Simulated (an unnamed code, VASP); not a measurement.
# Cross-check of PtS2 (1T-PtS2, 3 layers, AA) between VASP and the unnamed code, part 2 of 2

Wanted: the spread between two codes on one cell, functional and k mesh. The structure shown is the start of the unnamed-code relaxation below; VASP solves that cell, so the two are compared at the walk's first step.

VASP 6.6.1 and the unnamed code.

So far: The starting structure; the unnamed code: relaxation, r2SCAN with D4.

### 3. VASP: single point, r2SCAN with D4, start cell

Level of this step: r2SCAN with D4; plane waves and PAW (S, Pt) (VASP).

The same cell, functional, mesh and smearing now go to VASP, with its own data sets.

Lines of VASP's logs that name or quote its potential files are left out.

Input file INCAR:

```
SYSTEM = PtS2
PREC = Accurate
ENCUT = 440
EDIFF = 1E-06
NELM = 300
ISMEAR = -1
SIGMA = 0.05
LREAL = .FALSE.
ALGO = Normal
METAGGA = R2SCAN
IVDW = 13
VDW_S6 = 1
VDW_S8 = 0.6018749
VDW_A1 = 0.51559235
VDW_A2 = 5.77342911
LASPH = .TRUE.
NBANDS = 42
LORBIT = 11
LWAVE = .FALSE.
LCHARG = .FALSE.
ISIF = 2
LDIPOL = .TRUE.
IDIPOL = 3
DIPOL = 0.5 0.5 0.5
LVHAR = .TRUE.
GGA_COMPAT = .FALSE.
EFERMI = MIDGAP
NELMDL = -8
LMIXTAU = .TRUE.
KPAR = 2
AMIX = 0.1
BMIX = 1E-04
```

Input file POSCAR:

```
PtS2
1.0
    3.5700000000      0.0000000000      0.0000000000
   -1.7850000000      3.0917110000      0.0000000000
    0.0000000000      0.0000000000     55.0422590000
S Pt
6 3
Direct
    0.6666666667      0.3333333333      0.3906089683
    0.3333333333      0.6666666667      0.4272005987
    0.6666666667      0.3333333333      0.4817041757
    0.3333333333      0.6666666667      0.5182958243
    0.6666666667      0.3333333333      0.5727994013
    0.3333333333      0.6666666667      0.6093910317
    0.0000000000      0.0000000000      0.4089047835
    0.0000000000      0.0000000000      0.5000000000
    0.0000000000      0.0000000000      0.5910952165
```

Input file KPOINTS:

```
Automatic mesh
0
Gamma
9 9 1
0 0 0
```

The projector-augmented-wave data sets are S and Pt (PBE family, release 64).

Launch:

```
$ mpirun -np 2 vasp_std
```

Numbers of over 12 decimals in the logs are rounded to 6 here.

The log of the run:

```text
[banner, memory and clock lines left out]
running    2 mpi-ranks, on    1 nodes
 distrk:  each k-point on    1 cores,    2 groups
 distr:  one band on    1 cores,    1 groups

 POSCAR found type information on POSCAR S Pt
 POSCAR found :  2 types and       9 ions
|                                                                             |
|               ----> ADVICE to this user running VASP <----                  |
|                                                                             |
|     You enforced a specific xc type in the INCAR file but a different       |
|     [... a line on the potential file left out ...]
|     I HOPE YOU KNOW WHAT YOU ARE DOING!                                     |
|                                                                             |

 LDA part: xc-table for (None), standard interpolation
|                                                                             |
|           W    W    AA    RRRRR   N    N  II  N    N   GGGG   !!!           |
|           W    W   A  A   R    R  NN   N  II  NN   N  G    G  !!!           |
|           W    W  A    A  R    R  N N  N  II  N N  N  G       !!!           |
|           W WW W  AAAAAA  RRRRR   N  N N  II  N  N N  G  GGG   !            |
|           WW  WW  A    A  R   R   N   NN  II  N   NN  G    G                |
|           W    W  A    A  R    R  N    N  II  N    N   GGGG   !!!           |
|                                                                             |
|     One of the lattice vectors is very long (>50 A), but AMIN is rather     |
|     large. This can spoil convergence since charge sloshing might occur     |
|     along the long lattice vector. If problems with convergence are         |
|     observed, try to decrease AMIN to a smaller value (e.g. 0.01).          |
|     Note: This warning only applies if the self-consistency cycle is        |
|     used.                                                                   |
|                                                                             |

 POSCAR, INCAR and KPOINTS ok, starting setup
 FFT: planning ... GRIDC
 FFT: planning ... GRID_SOFT
 FFT: planning ... GRID
 WAVECAR not read
 entering main loop
       N       E                     dE             d eps       ncg     rms          rms(c)
DAV:   1     0.386689889369E+03    0.38669E+03   -0.22118E+04  1040   0.106E+03
DAV:   2    -0.154435910068E+03   -0.54113E+03   -0.52045E+03  1476   0.234E+02
DAV:   3    -0.223622049071E+03   -0.69186E+02   -0.67953E+02  1234   0.924E+01
DAV:   4    -0.225630490519E+03   -0.20084E+01   -0.19873E+01  1286   0.174E+01
DAV:   5    -0.225694376479E+03   -0.63886E-01   -0.63639E-01  1318   0.299E+00
DAV:   6    -0.225696134222E+03   -0.17577E-02   -0.17570E-02  1302   0.536E-01
DAV:   7    -0.225696216219E+03   -0.81996E-04   -0.81990E-04  1366   0.104E-01
DAV:   8    -0.225696219803E+03   -0.35842E-05   -0.35841E-05  1188   0.201E-02    0.402E+01
DAV:   9    -0.207633679959E+03    0.18063E+02   -0.54660E+00  1124   0.155E+01    0.338E+01
DAV:  10    -0.204337187751E+03    0.32965E+01   -0.99355E+00  1180   0.192E+01    0.260E+01
DAV:  11    -0.196780787728E+03    0.75564E+01   -0.37214E+00  1156   0.131E+01    0.108E+01
DAV:  12    -0.204499926899E+03   -0.77191E+01   -0.43602E+00  1102   0.162E+01    0.545E+00
DAV:  13    -0.204587608189E+03   -0.87681E-01   -0.75077E-01  1210   0.402E+00    0.406E+00
DAV:  14    -0.204592949266E+03   -0.53411E-02   -0.29744E-02  1154   0.114E+00    0.156E+00
[...]
DAV:  19    -0.204593169396E+03    0.55714E-03   -0.58738E-04  1340   0.118E-01    0.282E-01
DAV:  20    -0.204593106835E+03    0.62561E-04   -0.73566E-05  1192   0.549E-02    0.176E-01
DAV:  21    -0.204594370325E+03   -0.12635E-02   -0.11551E-03  1030   0.229E-01    0.788E-02
DAV:  22    -0.204594182075E+03    0.18825E-03   -0.81543E-05  1318   0.463E-02    0.616E-02
DAV:  23    -0.204594325200E+03   -0.14313E-03   -0.26416E-05  1118   0.283E-02    0.546E-02
DAV:  24    -0.204594438345E+03   -0.11314E-03   -0.22351E-05  1040   0.324E-02    0.435E-02
DAV:  25    -0.204594464886E+03   -0.26542E-04   -0.10975E-05  1160   0.211E-02    0.311E-02
DAV:  26    -0.204594464429E+03    0.45721E-06   -0.11062E-06   768   0.698E-03
   1 F= -.20582176E+03 E0= -.20582176E+03  d E =-.376976E-06
```

From OUTCAR (step 3):

```text
ion  position               nearest neighbor table
   1  0.667  0.333  0.391-   7 2.29   7 2.29   7 2.29
   2  0.333  0.667  0.427-   7 2.29   7 2.29   7 2.29
   3  0.667  0.333  0.482-   8 2.29   8 2.29   8 2.29
   4  0.333  0.667  0.518-   8 2.29   8 2.29   8 2.29
   5  0.667  0.333  0.573-   9 2.29   9 2.29   9 2.29
   6  0.333  0.667  0.609-   9 2.29   9 2.29   9 2.29
   7  0.000  0.000  0.409-   1 2.29   2 2.29   1 2.29   2 2.29   1 2.29   2 2.29
   8  0.000  0.000  0.500-   3 2.29   4 2.29   3 2.29   4 2.29   3 2.29   4 2.29
   9  0.000  0.000  0.591-   5 2.29   6 2.29   5 2.29   6 2.29   5 2.29   6 2.29

  LATTYP: Found a hexagonal cell.
 ALAT       =     3.5700000000
 C/A-ratio  =    15.4179997199

 Subroutine GETGRP returns: Found 12 space group operations
 (whereof 12 operations were pure point group operations)

The static configuration has the point symmetry D_3d.

 Found     12 irreducible k-points:

   k-points           NKPTS =     12   k-points in BZ     NKDIM =     12   number of bands    NBANDS=     42

   dimension x,y,z NGX =    24 NGY =   24 NGZ =  378
   dimension x,y,z NGXF=    48 NGYF=   48 NGZF=  756

   ENCUT  =  440.0 eV  32.34 Ry    5.69 a.u.   6.11  6.11 94.14*2*pi/ulx,y,z

   NELECT =      66.0000    total number of electrons

 k-points in reciprocal lattice and weights: Automatic mesh
   0.00000000  0.00000000  0.00000000       0.012
   0.11111111  0.00000000  0.00000000       0.074
   0.22222222  0.00000000  0.00000000       0.074
   0.33333333 -0.00000000  0.00000000       0.074
   0.44444444  0.00000000  0.00000000       0.074
   0.11111111  0.11111111  0.00000000       0.074
   0.22222222  0.11111111  0.00000000       0.148
   0.33333333  0.11111111  0.00000000       0.148
   0.44444444  0.11111111  0.00000000       0.074
   0.22222222  0.22222222  0.00000000       0.074
   0.33333333  0.22222222  0.00000000       0.148
   0.33333333  0.33333333  0.00000000       0.025

 dipolmoment           0.000000      0.000000     -0.000000 electrons x Angstroem

 average (electrostatic) potential at core
       1 -97.4681       2 -97.5027       3 -97.5095       4 -97.5095       5 -97.5027
       6 -97.4681       7 -83.1445       8 -83.1616       9 -83.1445

 E-fermi :  -1.8546

 k-point     1 :       0.0000    0.0000    0.0000
  band No.  band energies     occupation
    ...
     29      -3.8397      2.00000
     30      -3.7061      2.00000
     31      -3.6711      2.00000
     32      -3.1143      2.00000
     33      -3.0578      2.00000
     34       0.6994      0.00000
     35       0.6994      0.00000
     36       0.8285      0.00000
     37       0.8285      0.00000
     38       0.9336      0.00000
    ...

 k-point     2 :       0.1111    0.0000    0.0000
  band No.  band energies     occupation
    ...
     29      -3.8239      2.00000
     30      -3.3701      2.00000
     31      -3.3263      2.00000
     32      -2.7467      2.00000
     33      -2.7399      2.00000
     34      -0.1733      0.00000
     35      -0.0103      0.00000
     36       0.1338      0.00000
     37       0.3928      0.00000
     38       0.5411      0.00000
    ...

 k-point     3 :       0.2222    0.0000    0.0000
  band No.  band energies     occupation
    ...
     29      -3.6896      2.00000
     30      -3.3952      2.00000
     31      -3.2765      2.00000
     32      -2.9310      2.00000
     33      -2.5816      2.00000
     34      -1.0856      0.00000
     35      -0.9870      0.00000
     36      -0.8940      0.00000
     37       0.0910      0.00000
     38       0.2556      0.00000
    ...

  DFT-D4 for vdW energy calculation

  Edisp (eV):   -1.22730

  Total      19.11566    19.11566    18.00070     0.00000     0.00000     0.00000
  in kB      50.41229    50.41230    47.47190     0.00000     0.00000     0.00000
  external pressure =       49.43 kB  Pullay stress =        0.00 kB

  energy-cutoff  :      440.00
  volume of cell :      607.52
      direct lattice vectors                 reciprocal lattice vectors
     3.570000000  0.000000000  0.000000000     0.280112045  0.161722748  0.000000000
    -1.785000000  3.091711000  0.000000000     0.000000000  0.323445497  0.000000000
     0.000000000  0.000000000 55.042259000     0.000000000  0.000000000  0.018167859

 POSITION                                       TOTAL-FORCE (eV/Angst)
 -----------------------------------------------------------------------------------
      1.78500      1.03057     21.50000        -0.000000     -0.000000     -3.170508
     -0.00000      2.06114     23.51409        -0.000000      0.000000      3.113523
      1.78500      1.03057     26.51409         0.000000     -0.000000     -3.118671
     -0.00000      2.06114     28.52817         0.000000     -0.000000      3.118671
      1.78500      1.03057     31.52817        -0.000000      0.000000     -3.113523
     -0.00000      2.06114     33.54226         0.000000     -0.000000      3.170508
      0.00000      0.00000     22.50704        -0.000000     -0.000000      0.144352
      0.00000      0.00000     27.52113         0.000000     -0.000000      0.000000
      0.00000      0.00000     32.53522         0.000000     -0.000000     -0.144352
 -----------------------------------------------------------------------------------
    total drift:                               -0.000000      0.000000     -0.000000

  FREE ENERGIE OF THE ION-ELECTRON SYSTEM (eV)
  ---------------------------------------------------
  free  energy   TOTEN  =      -205.8217611204 eV

  energy  without entropy=     -205.8217607434  energy(sigma->0) =     -205.82176093

 vacuum level on the upper side and lower side of the slab         3.341         3.341

 total charge
# of ion       s       p       d       tot
------------------------------------------
    1        1.346   2.370   0.000   3.716
    2        1.348   2.364   0.000   3.713
    3        1.348   2.365   0.000   3.713
    4        1.348   2.365   0.000   3.713
    5        1.348   2.364   0.000   3.713
    6        1.346   2.370   0.000   3.716
    7        0.761   0.966   8.080   9.807
    8        0.761   0.967   8.080   9.808
    9        0.761   0.966   8.080   9.807
--------------------------------------------------
tot         10.369  17.098  24.239  51.706

[... 3 further parts left out ...]
```

### 4. Comparison

Known differences besides the potentials themselves: VASP keeps PBE cores, the unnamed code makes them for the functional; the unnamed code cuts the interaction across the vacuum, VASP repeats the sheet with a dipole correction; the data sets hold 90 valence electrons in the unnamed code (on its default PAW (the set named soft_2) files) and 66 in VASP; the cutoff is 500 eV in the unnamed code and 440 eV in VASP. Total energies have different zeros and are not compared.

Forces (eV/Å; atoms numbered as in POSCAR):

```tsv
atom	unnamed code x, y, z	VASP x, y, z
S1	0.000, 0.000, -3.180	0.000, 0.000, -3.171
S2	0.000, 0.000, 3.124	0.000, 0.000, 3.114
S3	0.000, 0.000, -3.127	0.000, 0.000, -3.119
S4	0.000, 0.000, 3.127	0.000, 0.000, 3.119
S5	0.000, 0.000, -3.124	0.000, 0.000, -3.114
S6	0.000, 0.000, 3.180	0.000, 0.000, 3.171
Pt7	0.000, 0.000, 0.148	0.000, 0.000, 0.144
Pt8	0.000, 0.000, 0.000	0.000, 0.000, 0.000
Pt9	0.000, 0.000, -0.148	0.000, 0.000, -0.144
```

The forces differ by 4.6 meV/Å r.m.s., which is 0.3 % of the r.m.s. force of 1.478 eV/Å (both taken over all components). VASP's last cycles still show a density residual of 3e-03, so its state may not be settled. With vacuum in the cell, a pressure given here is an average over mostly empty space and none of the material.

### 5. Outcome

- r.m.s. force difference (single point, r2SCAN with D4, start cell): 0.31 % of the r.m.s. force

In words: The r.m.s. force difference is 0.31 % of the r.m.s. force (single point, r2SCAN with D4, start cell), within the 3 % picked in this series as the mark of a large difference. The data sets hold unlike numbers of valence electrons (90 in the unnamed code and 66 in VASP), so part of the differences comes from the potentials. VASP runs on this material, other cells of it included, that failed, at least at their first try: single point, r2SCAN (not converged). How closely two codes agree says nothing of how well the functional describes the real material.

[Lines on the potential files, build, host, timing and source positions are cut from VASP's logs without a mark.]

[Logs are printed without paths, hosts, clocks, repeated set-up lines and the standing remarks that a program may print on its own settings, such as how far it seeks lower states.]

[Hosts, paths, dates, database ids (printed as entryN), source tags and the programs' standing remarks are cut or masked in the printed files.]
